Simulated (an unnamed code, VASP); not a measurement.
# Cross-check of TiTe2 between VASP and the unnamed code, part 2 of 2

One calculation is typed for both programs; each brings its own data sets. How far apart do they land? The cell is taken from a series of runs on this material, whose earlier steps may have relaxed, scaled, displaced or heated it; both programs get it as it stands.

VASP 6.6.1 and the unnamed code.

So far: Set-up; VASP: zone-centre phonons, PBE, pair 1.

### 3. The unnamed code: zone-centre phonons, PBE, pair 1

Level of this step: the unnamed code beside VASP: Kohn-Sham DFT, plane waves, PBE (unnamed code).

The unnamed code runs on its PAW soft_1 files.

The same cell, functional, mesh and smearing now go to the unnamed code, which takes its cutoff from its data sets.

Contents of input.yaml:

```yaml
crystal:
  lattice:
    - [3.7478685862, 0.0, 0.0]
    - [-1.8739342931, 3.4080368761, 0.0]
    - [0.0, 0.0, 31.0]
  atoms:
    - { symbol: Ti, position: [0.3359056123, 0.6718112245, 0.3225806452] }
    - { symbol: Te, position: [0.6653805272, 0.3307610543, 0.3793758064] }
    - { symbol: Te, position: [0.6653805272, 0.3307610543, 0.265785484] }
  periodic: [true, true, false]
kpoints:
  mp_grid: { grid: [12, 12, 1] }
hamiltonian:
  xc: pbe
  pseudopotentials: { kind: paw, paw: { folder: soft_1 } }
scf:
  occupations: { method: gaussian, width: 0.01 }
output:
  eigenvalues: true
phonons:
  method: dfpt
```

On the command line:

```sh
$ dft run input.yaml --threads 4 --pin off --max-ram 16384MiB --backend cpu --events-out ev --progress --plain --runs-dir out
```

Numbers of over 12 decimals in the logs are rounded to 6 here.

The program printed:

```text
Warning: crystal.symmetry: narrowed to the stabiliser of the run's FFT grids — unitary ops 4 → 2. A phonons.method: dfpt run fills in the rows of the dynamical matrix that it does not solve by its symmetry operations, which is exact only for operations that map its FFT grids onto themselves: filled in by any other, the frequencies could depend on the order in which like atoms are typed, or, by more than the grids' own error, on where the crystal sits among the grids' points. Excluded: 2 operations. The run can therefore solve more perturbations, solve them on more k-points, or both, and cost more. [rest of the remark cut]
Engine: dft, aarch64-unknown-linux-gnu
Pseudopotentials: kind: paw
Pseudopotential: Ti, paw, valence charge 12, recommended cutoff 420 eV (normal), soft_1/Ti.paw
Pseudopotential: Te, paw, valence charge 16, recommended cutoff 420 eV (normal), soft_1/Te.paw
Functional definition: PBE
  parameter kappa = 0.804
  parameter beta = 0.066725
  exchange = pbe_x(kappa = kappa, mu = beta*pi^2/3)
  correlation = pbe_c(beta = beta)
Crystal: 3 atoms, lattice volume = 395.959 Å³
Basis set: ecut = 420 eV, 7775 PW (Γ), exchange–correlation on 54×54×432 points (8 copies of the dense FFT grid, shifted against one another)
Bands: 27, of which v1, the nominal top of the filled ones, is band 22 counted from 1 (21 counted from 0)
Symmetry: 4 space group operations
k-points: 43 of 144 (irreducible under 2 space group operations, time reversal used)
Non-local potential: Ti, projectors of the file, l = 0: 3, l = 1: 2, l = 2: 3, l = 3: 1
Non-local potential: Te, projectors of the file, l = 0: 2, l = 1: 2, l = 2: 2, l = 3: 1
PAW form: soft (Blöchl's): semilocal exchange-correlation on the pseudo side does not see the compensation charge
PAW one-centre angular grid: Ti, 590 points (default); XC on 64 Gauss nodes
PAW one-centre angular grid: Te, 590 points (default); XC on 64 Gauss nodes
Initial density: superposition of atomic densities (neutral atoms: chi_scale 0, normalization atom)
Initial wavefunctions: pseudopotential atomic-orbital guess
Functional: x = pbe(κ = 0.804, μ = 0.219515), c = pbe(β = 0.066725)
iter 1 solved again at ethr=2.42e-3 eV; its pass at ethr=3.10e-3 eV (dr2=1.07e0 eV) is discarded
SCF iter   1: F=—  HF=-16461.703610 eV  |F-HF|=—  |Δ(HF+E_count)|=         —  Δρ=1.51e-2  dr2=1.07e0  ethr=2.42e-3  ⟨swp⟩=1.4  Hψ=9984  notcnv=0
preconditioner: auto → Resta (q_TF=auto, 1.892 Å⁻¹)  ε∞=2.5  [insulator: Δε(μ)=0.176 eV  Ē_g=6.039 eV  σ=0.010 eV  W_gap=1.00  n_scr=28 (ndim 8)  ℏωp=7.5 eV  f_vac=0.747  D(μ)=0.00/eV (n_scr^D=0)  ε∞_Penn≈2.5  vacuum switching on, ρ_ref=2.6e-3 e/Å³]
SCF iter   2: F=—  HF=-16461.512011 eV  |F-HF|=—  |Δ(HF+E_count)|=   1.92e-1  Δρ=7.57e-3  dr2=2.61e-1  ethr=2.42e-3  ⟨swp⟩=3.1  Hψ=2138  notcnv=0
SCF iter   3: F=—  HF=-16461.611723 eV  |F-HF|=—  |Δ(HF+E_count)|=   9.97e-2  Δρ=1.17e-2  dr2=1.22e0  ethr=5.94e-4  ⟨swp⟩=4.2  Hψ=2314  notcnv=0  defer=8  recentre
SCF iter   4: F=—  HF=-16461.495376 eV  |F-HF|=—  |Δ(HF+E_count)|=   1.16e-1  Δρ=2.37e-3  dr2=2.08e-2  ethr=5.94e-4  ⟨swp⟩=3.9  Hψ=2241  notcnv=0  defer=43
SCF iter   5: F=—  HF=-16461.495598 eV  |F-HF|=—  |Δ(HF+E_count)|=   2.22e-4  Δρ=4.08e-4  dr2=4.76e-4  ethr=4.72e-5  ⟨swp⟩=3.7  Hψ=2327  notcnv=0  defer=43
SCF iter   6: F=—  HF=-16461.495821 eV  |F-HF|=—  |Δ(HF+E_count)|=   2.23e-4  Δρ=7.95e-5  dr2=4.01e-5  ethr=1.08e-6  ⟨swp⟩=3.6  Hψ=2580  notcnv=0  defer=43
SCF iter   7: F=—  HF=-16461.495826 eV  |F-HF|=—  |Δ(HF+E_count)|=   4.66e-6  Δρ=2.72e-5  dr2=2.98e-6  ethr=9.12e-8  ⟨swp⟩=3.7  Hψ=2353  notcnv=0  defer=43
SCF iter   8: F=—  HF=-16461.495894 eV  |F-HF|=—  |Δ(HF+E_count)|=   6.79e-5  Δρ=6.59e-6  dr2=2.82e-7  ethr=6.77e-9  ⟨swp⟩=3.8  Hψ=2506  notcnv=0  defer=43
SCF iter   9: F=—  HF=-16461.495893 eV  |F-HF|=—  |Δ(HF+E_count)|=   1.93e-8  Δρ=1.60e-6  dr2=1.28e-8  ethr=6.40e-10  ⟨swp⟩=3.0  Hψ=2387  notcnv=0  defer=43
SCF iter  10: F=—  HF=-16461.495893 eV  |F-HF|=—  |Δ(HF+E_count)|=   4.23e-9  Δρ=5.80e-7  dr2=1.82e-9  ethr=2.91e-11  ⟨swp⟩=3.8  Hψ=2571  notcnv=0  defer=43
SCF iter  11: F=—  HF=-16461.495893 eV  |F-HF|=—  |Δ(HF+E_count)|=  4.00e-10  Δρ=1.46e-7  dr2=2.73e-10  ethr=4.13e-12  ⟨swp⟩=2.5  Hψ=1467  notcnv=0  defer=43
SCF iter  12: F=—  HF=-16461.495893 eV  |F-HF|=—  |Δ(HF+E_count)|=  3.27e-11  Δρ=3.86e-8  dr2=1.10e-11  ethr=1.00e-12  ⟨swp⟩=2.6  Hψ=1450  notcnv=0  defer=43
SCF iter  13: F=-16461.495893 eV  HF=-16461.495893 eV  |F-HF|=3.27e-11  |Δ(HF+E_count)|=  4.73e-11  Δρ=1.48e-8  dr2=9.98e-13  ethr=1.00e-12  ⟨swp⟩=17.9  Hψ=7696  notcnv=0
SCF 1 converged in 13 iterations: F = -16461.495893 eV  dr2 = 9.98e-13
  greatest PAW one-centre occupation: 0.999 electrons in one spin orbital (limit 2), on the Ti atom at site 0 (counted from 0), in its partial waves of l = 0
DFPT response loops at Γ: preconditioner auto → none (the input reference at scf.mixing.eps_inf says where Resta's filter doesn't serve); β = 0.50; Broyden in place of MSR1
SCF converged after 13 iterations
Free energy (F): -16461.495893 eV
Harris-Foulkes:  -16461.495893 eV  (|F-HF|=3.27e-11)
Internal energy: -16461.495893 eV  (E = F + TS)
E sigma→0 (E₀):  -16461.495893 eV
Fermi energy:    -5.306808 eV
--- Per-component energies (eV) ---
  E_band       = -1334.053840
  E_kinetic    = 622.089358
  E_local      = -85525.750593  (includes V_loc(G=0)·N_el)
  E_nonlocal   = 193.274467
  E_hartree    = 42345.373354
  E_xc         = -359.453882
  E_vxc        = -347.103349  (∫ρ·V_xc dr)
  E_paw        = -10385.614929  (= ΣΔE_a)
  E_vpaw       = -967.310627  (= ΣTr[D̂ρ^β])
  E_aug_tail   = 0.000105  (compensation charges beyond the density's cutoff)
  E_ewald      = 36648.586225
  E_smearing   = -0.000000  (= −TS)
  E_closure    = 0.000000  (closes the sum)
  Σ components = -16461.495893   (vs F -16461.495893, Δ=0.00e0)
--- Band table (eV; the first three rows and the last of 43) ---
  k-point 0: bands = [... 18 lower, -6.1287, -6.0933, -5.6372, -5.4041, -4.4410, -2.8752, -2.8219, -2.7013, ... 1 higher]
  k-point 1: bands = [... 18 lower, -6.2066, -6.0980, -5.6712, -5.4934, -4.4982, -3.0857, -3.0820, -2.6408, ... 1 higher]
  k-point 2: bands = [... 18 lower, -6.5837, -6.0122, -5.7907, -5.7141, -4.6885, -3.4123, -3.2956, -2.9393, ... 1 higher]
  k-point 42: bands = [... 18 lower, -7.8690, -7.3584, -7.2139, -5.8071, -4.9003, -3.6949, -3.5643, -3.1182, ... 1 higher]
--- Phonons (Γ-DFPT): 9 representative perturbations + reference, on 43 of 144 k-points (Σ response iterations 40) ---
  ASR residual: 6.504e-5 → 0.000e0 eV/Å²; symmetrization residual: 4.574e-5 eV/Å²
  The last average, over the group as it would stand without the narrowing to the FFT grids, took up to 6.557e-6 eV/Å² of the zone centre's force constants
  ASR residual per site (eV/Å²): 6.50e-5 3.70e-5 2.41e-5
  Γ frequencies (cm⁻¹): 0.00 0.00 0.00 45.81 52.88 145.15 183.22 198.05 237.89
  non-analytic LO–TO correction: not included (Born effective charges unavailable; polar crystals: no LO–TO splitting at Γ)
```

It took 2.4 min on 4 threads of Arm Neoverse V1, shared host; peak memory 1.8 GiB.

### 4. Differences

Known differences besides the potentials themselves: the unnamed code cuts the interaction across the vacuum, VASP repeats the sheet with a dipole correction (LDIPOL); the data sets hold 44 valence electrons in the unnamed code (on its PAW soft_1 files) and 24 in VASP; the cutoff is 420 eV in the unnamed code and 500 eV in VASP. Total energies have different zeros and are not compared.

Compared:

| quantity | unnamed code | VASP | difference |
| --- | --- | --- | --- |
| frequency 9 of the sorted lists (cm⁻¹) | 237.9 | 366.2 | -128.3 |

That frequency is where the two lists differ most. Here are all the zone-centre modes by rising frequency (cm⁻¹; imaginary ones negative). Three are rigid translations and should lie at zero:

| program | modes |
| --- | --- |
| unnamed code | 0.0, 0.0, 0.0, 45.8, 52.9, 145.2, 183.2, 198.1, 237.9 |
| VASP | -98.6, -0.1, -0.1, 45.4, 52.9, 145.3, 183.8, 198.1, 366.2 |

Not compared: the zone-centre modes one by one (VASP has an acoustic mode far from zero). Where the cell holds vacuum, a pressure given here is an average over it and none of the material.

### 5. The unnamed code: zone-centre phonons, PBE, pair 2

Second derivatives magnify differences that forces hide, and they need a tight electronic threshold.

The cell is taken from a series of runs on this material, whose earlier steps may have relaxed, scaled, displaced or heated it; both programs get it as it stands.

input.yaml, the sections that differ from step 3:

```yaml
crystal:
  lattice:
    - [3.8603046438, 0.0, 0.0]
    - [-1.9301523219, 3.3431218879, 0.0]
    - [0.0, 0.0, 31.0]
  atoms:
    - { symbol: Ti, position: [0.3333333333, 0.6666666667, 0.3225806452] }
    - { symbol: Te, position: [0.6666666667, 0.3333333333, 0.3792064133] }
    - { symbol: Te, position: [0.6666666667, 0.3333333333, 0.265954877] }
  periodic: [true, true, false]
scf:
  occupations: { method: fixed }
# kpoints, hamiltonian, output, phonons: as in step 3
```

The program printed:

```text
[...]
Crystal: 3 atoms, lattice volume = 400.070 Å³
Basis set: ecut = 420 eV, 7879 PW (Γ), exchange–correlation on 54×54×432 points (8 copies of the dense FFT grid, shifted against one another)
Bands: 27, of which v1, the nominal top of the filled ones, is band 22 counted from 1 (21 counted from 0)
Symmetry: 12 space group operations
[...]
k-point 2: bands = [... 18 lower, -6.5040, -6.2278, -5.9165, -5.7147, -4.6537, -3.3485, -3.3404, -3.1459, ... 1 higher]
  k-point 42: bands = [... 18 lower, -7.9212, -7.4203, -7.2053, -5.8587, -4.8778, -3.8542, -3.5940, -3.1134, ... 1 higher]
[...]
ASR residual: 1.328e-4 → 0.000e0 eV/Å²; symmetrization residual: 6.027e-5 eV/Å²
[...]
ASR residual per site (eV/Å²): 1.33e-4 6.91e-5 6.33e-5
  Γ frequencies (cm⁻¹): 0.00 0.00 0.00 48.81 48.81 145.53 194.16 194.16 234.37
[...]
[key lines of the parts left out:]
SCF converged after 13 iterations
Free energy (F): -16461.497790 eV
Fermi energy:    -5.567647 eV
```

The job ended after 97 s (4 threads of Arm Neoverse V1, shared host; peak memory 1.9 GiB).

### 6. VASP: zone-centre phonons, PBE, pair 2

The same cell, functional and mesh now go to VASP, with its own data sets.

Contents of INCAR:

```
SYSTEM = TiTe2
PREC = Accurate
ENCUT = 500
EDIFF = 1E-08
NELM = 120
ISMEAR = 0
SIGMA = 0.01
LREAL = .FALSE.
ALGO = Normal
GGA = PE
NBANDS = 18
LASPH = .TRUE.
LORBIT = 11
LWAVE = .FALSE.
LCHARG = .FALSE.
ISIF = 2
LDIPOL = .TRUE.
IDIPOL = 3
DIPOL = 0.5 0.5 0.323
LVHAR = .TRUE.
IBRION = 8
GGA_COMPAT = .FALSE.
EFERMI = MIDGAP
NELMDL = -8
KPAR = 2
```

Contents of POSCAR:

```
TiTe2
1.0
    3.8603046438      0.0000000000      0.0000000000
   -1.9301523219      3.3431218879      0.0000000000
    0.0000000000      0.0000000000     31.0000000000
Ti Te
1 2
Direct
    0.3333333333      0.6666666667      0.3225806452
    0.6666666667      0.3333333333      0.3792064133
    0.6666666667      0.3333333333      0.2659548770
```

Contents of KPOINTS:

```
Automatic mesh
0
Gamma
12 12 1
0 0 0
```

Potentials, in the order of the species: Ti_sv and Te (PBE family, release 64).

On the command line:

```sh
$ mpirun -np 2 vasp_std
```

The program printed:

```text
[... set-up lines as in an earlier step ...]
 entering main loop
       N       E                     dE             d eps       ncg     rms          rms(c)
DAV:   1     0.145498362336E+03    0.14550E+03   -0.97697E+03   836   0.927E+02
DAV:   2     0.327064885663E+00   -0.14517E+03   -0.14282E+03   926   0.215E+02
DAV:   3    -0.173004599504E+02   -0.17628E+02   -0.17563E+02  1308   0.701E+01
DAV:   4    -0.183601837696E+02   -0.10597E+01   -0.10556E+01   952   0.161E+01
[...]
DAV:  31    -0.158330330677E+02   -0.42741E-07    0.70931E-10   418   0.864E-05    0.451E-05
DAV:  32    -0.158330330820E+02   -0.14293E-07    0.78733E-10   410   0.925E-05    0.131E-05
DAV:  33    -0.158330330915E+02   -0.94392E-08    0.87984E-10   412   0.325E-05
   1 F= -.15833033E+02 E0= -.15833033E+02  d E =0.000000E+00
 Linear response reoptimize wavefunctions to high precision
DAV:   1    -0.158330330933E+02   -0.18208E-08    0.95034E-10   468   0.163E-05
DAV:   2    -0.158330330933E+02   -0.90949E-11    0.93969E-10   398   0.675E-06
 Linear response DOF=           4
 Linear response progress:
[...]
RMM:  12    -0.427198826255E-01   -0.88075E-08    0.23616E-07  7244   0.281E-04    0.247E-05
RMM:  13    -0.427198991235E-01   -0.16498E-07   -0.44717E-08  7194   0.153E-04    0.124E-05
RMM:  14    -0.427199014844E-01   -0.23609E-08    0.50101E-08  7237   0.875E-05    0.539E-06
 first order change of Fermi-energy  -0.47801E+00
 force on displaced ion       2 direction 1 :  -1.945   0.002   0.003
 Linear response progress:
  Degree of freedom:   4/  4
       N       E                     dE             d eps       ncg     rms          rms(c)
RMM:   1    -0.103014454063E+00   -0.10301E+00   -0.77223E-02  1471   0.202E+00
RMM:   2    -0.768932881615E-01    0.26121E-01   -0.15700E-02  1435   0.515E-01    0.252E-01
RMM:   3    -0.738850992511E-01    0.30082E-02   -0.14612E-02  1400   0.433E-01    0.201E-01
RMM:   4    -0.719241475387E-01    0.19610E-02   -0.19151E-03  1258   0.284E-01    0.898E-02
[...]
RMM:  25    -0.721639352955E-01   -0.37106E-07   -0.71716E-09  1417   0.339E-06    0.104E-06
RMM:  26    -0.721639541743E-01   -0.18879E-07   -0.33153E-09  1137   0.209E-06    0.304E-07
RMM:  27    -0.721639641709E-01   -0.99966E-08   -0.20907E-09   928   0.152E-06    0.203E-07
 first order change of Fermi-energy   0.63980E+00
 force on displaced ion       2 direction 3 :  -0.000   0.000  -3.410
 Linear response finished
```

Parts of OUTCAR (step 6):

```text
  Total       -1.6035532     -1.6035532      0.0391805      0.0000000      0.0000000      0.0000000
  in kB       -6.4218252     -6.4218252      0.1569081      0.0000000      0.0000000      0.0000000
  external PRESSURE =      -4.2289141 kB  Pullay stress =       0.0000000 kB

 POSITION                                       TOTAL-FORCE (eV/Angst)
 -----------------------------------------------------------------------------------
     -0.00000      2.22875     10.00000        -0.000000      0.000000      0.000000
      1.93015      1.11437     11.75540         0.000000     -0.000000      0.014728
      1.93015      1.11437      8.24460         0.000000     -0.000000     -0.014728
 -----------------------------------------------------------------------------------
    total drift:                                0.000001     -0.000000     -0.000049

[... 2 further parts left out ...]
```

### 7. Comparison

What differs besides the data sets and the points named for the pairs above, as far as they apply: fixed occupations in the unnamed code, narrow Gaussian smearing in VASP; the data sets hold 44 valence electrons in the unnamed code (on its PAW soft_1 files) and 24 in VASP. Total energies have different zeros and are not compared.

Compared:

| quantity | unnamed code | VASP | difference |
| --- | --- | --- | --- |
| frequency 9 of the sorted lists (cm⁻¹) | 234.4 | 363.3 | -128.9 |

That frequency is where the two lists differ most. Here are all the zone-centre modes by rising frequency (cm⁻¹; imaginary ones negative). Three are rigid translations and should lie at zero:

| program | modes |
| --- | --- |
| unnamed code | 0.0, 0.0, 0.0, 48.8, 48.8, 145.5, 194.2, 194.2, 234.4 |
| VASP | -98.2, -0.1, -0.1, 48.3, 48.3, 145.7, 194.5, 194.5, 363.3 |

Not compared: the zone-centre modes one by one (VASP has an acoustic mode far from zero). Where the cell holds vacuum, a pressure given here is an average over it and none of the material.

### 8. Summary of results

```yaml
difference_in_frequency_9_of_the_sorted_lists_zone_centre_phonons_pbe_pair_1: -128 cm⁻¹
difference_in_frequency_9_of_the_sorted_lists_zone_centre_phonons_pbe_pair_2: -129 cm⁻¹
```

**Reading.** The difference in frequency 9 of the sorted lists is -128 cm⁻¹ (zone-centre phonons, PBE, pair 1). The data sets hold unlike numbers of valence electrons (44 in the unnamed code and 24 in VASP), so part of the differences may come from the potentials. What causes the difference of the zone-centre phonons, PBE, pair 1 pair stays open here. What causes the difference of the zone-centre phonons, PBE, pair 2 pair stays open here. Such differences can come from data sets, numerical settings and the points named under the comparisons, not from the functional's error against experiment.

### Rerun: the dipole correction in a response run

The input of VASP's phonon run in step 6 combines linear response (IBRION = 8) with the dipole correction (LDIPOL). VASP doesn't warn of that, but in this version the combination can spoil the modes that move atoms along the normal. The modes show it: a free slab can be moved in any direction at no cost, so three of them must be zero, yet only two lie within 10 cm⁻¹ of zero.

The rerun leaves the dipole correction out. Changes to INCAR:

```diff
-LDIPOL = .TRUE.
-IDIPOL = 3
-DIPOL = 0.5 0.5 0.323
-LVHAR = .TRUE.
-KPAR = 2
+KPAR = 8
```

KPAR shares the k points among the ranks. The runs side by side:

| run | LDIPOL |
| --- | --- |
| first run | on |
| rerun | off |
| finite displacements | on |

The modes in cm⁻¹, with imaginary ones negative and each column sorted, so that a row need not be the same vibration throughout:

| no. | first run | rerun | finite displacements | unnamed code, unchanged |
| --- | --- | --- | --- | --- |
| 1 | -98.2 | -0.1 | -0.1 | 0.0 |
| 2 | -0.1 | -0.1 | 0.0 | 0.0 |
| 3 | -0.1 | -0.1 | 0.0 | 0.0 |
| 4 | 48.3 | 48.3 | 48.4 | 48.8 |
| 5 | 48.3 | 48.3 | 48.4 | 48.8 |
| 6 | 145.7 | 145.7 | 145.7 | 145.5 |
| 7 | 194.5 | 194.4 | 194.4 | 194.2 |
| 8 | 194.5 | 194.4 | 194.4 | 194.2 |
| 9 | 363.3 | 235.2 | 234.0 | 234.4 |

Finite displacements (IBRION = 6) are an independent check, and do work with the dipole correction. Row by row, the rerun and that check differ by at most 1.2 cm⁻¹. The first run was on 2 MPI ranks of Intel Xeon Platinum 8488C (Sapphire Rapids), shared host. The new runs used another build of VASP 6.6.1, on 8 MPI ranks of AMD EPYC (Zen 3) in a virtual machine, shared host.

Other runs of this study shared this setting, and were rerun too (modes are numbered from the lowest):

| run | quantity | first | rerun |
| --- | --- | --- | --- |
| PBE phonon run, first cell vector 3.748 Å | mode 1 (cm⁻¹) | -98.6 | -0.1 |
|  | mode 9 (cm⁻¹) | 366.2 | 238.0 |

Row by row, the first run and the rerun differ most at no. 1 (-98.2 against -0.1 cm⁻¹) and no. 9 (363.3 against 235.2 cm⁻¹). Row by row, the rerun and the unnamed code differ by at most 0.8 cm⁻¹. The new values replace the first ones. The other numbers above are still those of the first settings.

[Lines on the potential files, build, host, timing and source positions are cut from VASP's logs without a mark.]

[Logs are printed without paths, hosts, clocks, repeated set-up lines and the standing remarks that a program may print on its own settings, such as how far it seeks lower states.]

[Hosts, paths, dates, database ids (printed as entryN), source tags and the programs' standing remarks are cut or masked in the printed files.]

[VASP runs that did not converge can be left out without a line of their own.]
